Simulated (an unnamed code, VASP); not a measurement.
# AlN: VASP beside the unnamed code, part 2 of 2

One calculation is typed for both programs; each brings its own data sets and cutoff. How far apart do they land?

VASP 6.6.1 and the unnamed code.

So far: The structure; VASP: G0W0 gap, PBE.

## Step 3: unnamed code: G0W0 gap, PBE

Level of this step: the unnamed code beside VASP: G0W0 on Kohn-Sham DFT, plane waves, PBE, G0W0 (unnamed code).

The unnamed code runs on its default PAW (the set named soft_2) files.

The same cell, functional and mesh now go to the unnamed code, which takes its cutoff from its data sets.

Input file input.yaml:

```yaml
crystal:
  lattice:
    - [0.0, 2.1619315102, 2.1619315102]
    - [2.1619315102, 0.0, 2.1619315102]
    - [2.1619315102, 2.1619315102, 0.0]
  atoms:
    - { symbol: Al, position: [0.0, 0.0, 0.0] }
    - { symbol: "N", position: [0.25, 0.25, 0.25] }
hamiltonian:
  xc: pbe
  pseudopotentials: { kind: paw }
kpoints:
  mp_grid: { grid: [6, 6, 6] }
scf:
  occupations: { method: fixed }
gw:
  n_empty_bands: 84
  ecut_chi: 150.0
  qp_bands: [v2, c2]
  qp_kpoints: band_edges
  screening: { model: contour_deformation }
```

Launch:

```
> dft run input.yaml --threads 4 --pin off --max-ram 9216MiB --backend cpu --events-out ev --progress --plain --runs-dir out
```

Numbers of over 12 decimals in the logs are rounded to 6 here.

The log of the run:

```text
Engine: dft, aarch64-unknown-linux-gnu
Pseudopotentials: kind: paw
Pseudopotential: Al, paw, valence charge 3, recommended cutoff 420 eV (normal), Al.paw
Pseudopotential: N, paw, valence charge 5, recommended cutoff 420 eV (normal), N.paw
Functional definition: PBE
  parameter kappa = 0.804
  parameter beta = 0.066725
  exchange = pbe_x(kappa = kappa, mu = beta*pi^2/3)
  correlation = pbe_c(beta = beta)
Crystal: 2 atoms, lattice volume = 20.210 Å³
Basis set: ecut = 420 eV, 411 PW (Γ)
Bands: 8, of which v1, the nominal top of the filled ones, is band 4 counted from 1 (3 counted from 0)
Symmetry: 24 space group operations
Space group: F-43m (ITA 216), of the structure as read, at distance tolerance 2.7e-5 Å
k-points: 16 of 216 (time reversal used)
Non-local potential: Al, projectors of the file, l = 0: 2, l = 1: 2, l = 2: 1
Non-local potential: N, projectors of the file, l = 0: 2, l = 1: 2, l = 2: 1
PAW form: soft (Blöchl's): semilocal exchange-correlation on the pseudo side does not see the compensation charge
PAW one-centre angular grid: Al, 110 points (default); XC on 64 Gauss nodes
PAW one-centre angular grid: N, 110 points (default); XC on 64 Gauss nodes
Initial density: superposition of atomic densities (neutral atoms: chi_scale 0, normalization atom), corrected by the library's trained network
Initial wavefunctions: pseudopotential atomic-orbital guess
Functional: x = pbe(κ = 0.804, μ = 0.219515), c = pbe(β = 0.066725)
SCF iter   1: F=—  HF=-924.169537 eV  |F-HF|=—  |Δ(HF+E_count)|=         —  Δρ=7.43e-4  dr2=2.77e-5  ethr=1.77e-3  ⟨swp⟩=4.6  Hψ=841  notcnv=0  defer=9
preconditioner: auto → none  [insulator: Δε(μ)=3.342 eV  Ē_g=15.707 eV  n_scr=0 (ndim 8)  ℏωp=23.4 eV  f_vac=0.000  ε∞_Penn≈3.2]
SCF iter   2: F=—  HF=-924.169619 eV  |F-HF|=—  |Δ(HF+E_count)|=   8.22e-5  Δρ=3.53e-4  dr2=6.54e-6  ethr=3.46e-7  ⟨swp⟩=2.0  Hψ=350  notcnv=0  defer=32
SCF iter   3: F=—  HF=-924.169654 eV  |F-HF|=—  |Δ(HF+E_count)|=   3.51e-5  Δρ=1.56e-4  dr2=2.91e-6  ethr=8.18e-8  ⟨swp⟩=2.0  Hψ=192  notcnv=0  defer=32
iter 4 did not close the SCF: its close was put off for the readings that it lacked (scf_convergence_deferred on its scf_iter line)
SCF iter   4: F=-924.169656 eV  HF=-924.169656 eV  |F-HF|=3.92e-8  |Δ(HF+E_count)|=   1.58e-6  Δρ=1.30e-5  dr2=8.70e-9  ethr=3.64e-8  ⟨swp⟩=2.7  Hψ=191  notcnv=0  defer=32
iter 5 did not close the SCF: its close was put off for the readings that it lacked (scf_convergence_deferred on its scf_iter line)
SCF iter   5: F=-924.169656 eV  HF=-924.169656 eV  |F-HF|=2.14e-9  |Δ(HF+E_count)|=   3.89e-8  Δρ=3.83e-6  dr2=8.02e-10  ethr=1.09e-10  ⟨swp⟩=2.3  Hψ=187  notcnv=0  defer=32
SCF iter   6: F=-924.169656 eV  HF=-924.169656 eV  |F-HF|=2.05e-12  |Δ(HF+E_count)|=   2.33e-9  Δρ=1.16e-7  dr2=1.11e-12  ethr=1.00e-11  ⟨swp⟩=3.6  Hψ=651  notcnv=0
SCF 1 converged in 6 iterations: F = -924.169656 eV  dr2 = 1.11e-12
  greatest PAW one-centre occupation: 0.790 electrons in one spin orbital (limit 2), on the N atom at site 1 (counted from 0), in its partial waves of l = 0
NSCF: frozen V_eff on 16 k-points
G₀W₀ screening: q 1/16
G₀W₀ screening: q 2/16 (q-point 6)
G₀W₀ screening: q 3/16 (q-point 7)
G₀W₀ screening: q 4/16 (q-point 8)
G₀W₀ screening: q 5/16 (q-point 11)
G₀W₀ screening: q 6/16 (q-point 14)
G₀W₀ screening: q 7/16 (q-point 15)
G₀W₀ screening: q 8/16 (q-point 9)
G₀W₀ screening: q 9/16 (q-point 12)
G₀W₀ screening: q 10/16 (q-point 16)
G₀W₀ screening: q 11/16 (q-point 2)
G₀W₀ screening: q 12/16 (q-point 3)
G₀W₀ screening: q 13/16 (q-point 5)
G₀W₀ screening: q 14/16 (q-point 10)
G₀W₀ screening: q 15/16 (q-point 4)
G₀W₀ screening: q 16/16 (q-point 13)
G₀W₀ self-energy: k 1/9
G₀W₀ self-energy: k 2/9
G₀W₀ self-energy: k 3/9
G₀W₀ self-energy: k 4/9
G₀W₀ self-energy: k 5/9
G₀W₀ self-energy: k 6/9
G₀W₀ self-energy: k 7/9
G₀W₀ self-energy: k 8/9
G₀W₀ self-energy: k 9/9
NSCF: frozen V_eff on 1 k-points
NSCF: frozen V_eff on 1 k-points
SCF converged after 6 iterations
Free energy (F): -924.169656 eV
Harris-Foulkes:  -924.169656 eV  (|F-HF|=2.05e-12)
Internal energy: -924.169656 eV  (E = F + TS)
E sigma→0 (E₀):  -924.169656 eV
Fermi energy:    7.295545 eV
--- Per-component energies (eV) ---
  E_band       = 17.543393
  E_kinetic    = 160.898785
  E_local      = -220.015650  (includes V_loc(G=0)·N_el)
  E_nonlocal   = 55.820425
  E_hartree    = 76.426667
  E_xc         = -102.249663
  E_vxc        = -108.491414  (∫ρ·V_xc dr)
  E_paw        = -595.419986  (= ΣΔE_a)
  E_vpaw       = -23.522192  (= ΣTr[D̂ρ^β])
  E_aug_tail   = 0.000097  (compensation charges beyond the density's cutoff)
  E_ewald      = -299.630331
  E_smearing   = -0.000000  (= −TS)
  E_closure    = -0.000000  (closes the sum)
  Σ components = -924.169656   (vs F -924.169656, Δ=0.00e0)
--- Band table (eV; the first three rows and the last of 16) ---
  k-point 0: bands = ["-7.8499", "7.2955", "7.2955", "7.2955", "11.7520", "20.1801", "20.1801", "20.1801"]
  k-point 1: bands = ["-7.4381", "5.4301", "7.1640", "7.1640", "13.1679", "19.2567", "20.3324", "20.3324"]
  k-point 2: bands = ["-6.4124", "2.6721", "6.9244", "6.9244", "14.5699", "17.9519", "19.2435", "19.2435"]
  k-point 15: bands = ["-5.0070", "2.9142", "4.4657", "4.7443", "12.6036", "17.8268", "20.5914", "20.7104"]
--- G₀W₀: contour deformation, 6 samples at zero and on the imaginary axis and 3 off it, 216 q-points, 84 empty bands' worth ---
  eigenvalues of the whole cell's RPA ε∞ on this k-mesh (on a slab, of 1 + 4πα/V) = 4.3528, 4.3528, 4.3528; static W/v taken at q = 0 is 0.229735
  bands read: the sum over 88 bands ends inside a degenerate multiplet in 1 slot, whose members it reads at an even weight; the widest, k=1: bands 88 to 89 (counted from 1) at 1/2 each
  gw.qp_kpoints: band_edges: 9 of 16 stored k-points solved, in 1 pass; an edge of the gap read off the rows below is read off those points alone
    valence top: of the k-points left out ik 4 came nearest to being solved in a further pass, in band 3 (counted from 1, as in the quasiparticle table): it holds the edge there only if its correction is more favourable than any solved in that band by at least 0.525 eV; those differ by 0.239 eV
    conduction bottom: of the k-points left out ik 15 came nearest to being solved in a further pass, in band 5 (counted from 1, as in the quasiparticle table): it holds the edge there only if its correction is more favourable than any solved in that band by at least 1.968 eV; those differ by 0.474 eV
    ik  band        ε_KS         Σx   Σc(E_QP)       V_xc       Z   E_QP_lin       E_QP  E_QP is
     0     3      7.2955   -21.8756     3.1501   -17.7699  0.7808     6.3311     6.3399  root
     0     4      7.2955   -21.8756     3.1501   -17.7699  0.7808     6.3311     6.3399  root
     0     5     11.7520    -9.8215    -4.0103   -14.5664  0.8146    12.4905    12.4867  root
     0     6     20.1801    -6.6178    -5.2925   -12.9170  0.8076    21.1958    21.1868  root
     1     3      7.1640   -21.8715     3.1861   -17.7138  0.7802     6.1831     6.1923  root
     1     4      7.1640   -21.8715     3.1861   -17.7138  0.7802     6.1831     6.1923  root
     1     5     13.1679   -10.0897    -4.2069   -15.1200  0.8060    13.9967    13.9912  root
     1     6     19.2567    -6.9640    -5.3013   -13.2389  0.7985    20.2401    20.2303  root
     2     3      6.9244   -21.8892     3.2550   -17.6364  0.7790     5.9165     5.9266  root
     2     4      6.9244   -21.8892     3.2550   -17.6364  0.7790     5.9165     5.9266  root
     2     5     14.5699    -8.7120    -4.6020   -14.1743  0.8084    15.4372    15.4303  root
     2     6     17.9519    -7.4541    -5.5077   -13.8792  0.7700    18.8834    18.8693  root
     3     3      6.8158   -21.9039     3.2861   -17.6086  0.7784     5.7961     5.8067  root
     3     4      6.8158   -21.9039     3.2861   -17.6086  0.7784     5.7961     5.8067  root
     3     5     14.9560    -7.9630    -4.5811   -13.3769  0.8200    15.7946    15.7887  root
     3     6     17.3656    -7.5147    -5.6716   -14.0763  0.7579    18.2729    18.2555  root
     7     3      5.4491   -21.0907     3.5246   -16.4296  0.7716     4.2960     4.3126  root
     7     4      6.7830   -21.8533     3.2797   -17.5614  0.7785     5.7602     5.7708  root
     7     5     15.4438    -7.4543    -4.9122   -13.1815  0.7934    16.2671    16.2587  root
     7     6     16.3990    -7.3117    -4.8287   -12.9800  0.8118    17.2460    17.2386  root
     8     3      6.0731   -21.2836     3.3955   -16.7958  0.7756     4.9671     4.9809  root
     8     4      7.1675   -21.9777     3.1951   -17.8156  0.7800     6.1913     6.2005  root
     8     5     14.5086    -9.6445    -4.5986   -15.1478  0.7960    15.4216    15.4133  root
     8     6     18.3870    -6.2222    -5.2569   -12.3011  0.7973    19.2140    19.2089  root
[...]
10     3      4.7234   -20.5740     3.6314   -15.7477  0.7671     3.5075     3.5286  root
    10     4      5.7792   -21.4452     3.4955   -16.8263  0.7734     4.6407     4.6558  root
    10     5     12.0370    -6.5377    -4.0657   -11.1384  0.8241    12.5741    12.5720  root
    10     6     17.1431    -6.7024    -4.7464   -12.2911  0.8198    17.9922    17.9854  root
    12     3      5.4967   -21.3752     3.5615   -16.6632  0.7715     4.3296     4.3463  root
    12     4      5.4967   -21.3752     3.5615   -16.6632  0.7715     4.3296     4.3463  root
    12     5     10.6356    -5.9623    -3.8742   -10.2673  0.8323    11.0677    11.0665  root
    12     6     16.1039    -6.1179    -4.5254   -11.3881  0.8337    16.8532    16.8487  root
```

Elapsed: 6.1 s, on 4 threads of Arm Neoverse V2, shared host; peak memory 0.32 GiB.

The column dr2 measures how far the density is from self-consistency, as an energy; F and HF (Harris–Foulkes) agree once it is small.

## Step 4: Differences

Known differences besides the potentials themselves: the two programs' PAW sets differ in cores and partial waves; the cutoff is 420 eV in the unnamed code and 450 eV in VASP; VASP leaves aspherical gradient terms in its spheres out (LASPH is not set), the unnamed code keeps them; the unnamed code integrates over frequency by contour deformation, VASP on a grid of NOMEGA points. Total energies have different zeros and are not compared.

Both answers:

```csv
quantity,unnamed code,VASP,difference
G0W0 gap on the mesh (eV),4.74,4.68,+0.06
PBE gap under it (eV),3.34,3.33,+0.01
```

## Step 5: What came out

```yaml
difference_in_g0w0_gap_on_the_mesh_g0w0_gap_pbe: 0.060 eV
```

What this shows: The difference in G0W0 gap on the mesh is 0.060 eV (G0W0 gap, PBE), within the 0.15 eV picked in this series as the mark of a large difference. How closely two codes agree says nothing of how well the functional describes the real material.

[Lines on the potential files, build, host, timing and source positions are cut from VASP's logs without a mark.]

[Logs are printed without paths, hosts, clocks, repeated set-up lines and the standing remarks that a program may print on its own settings, such as how far it seeks lower states.]

[Hosts, paths, dates, database ids (printed as entryN), source tags and the programs' standing remarks are cut or masked in the printed files.]
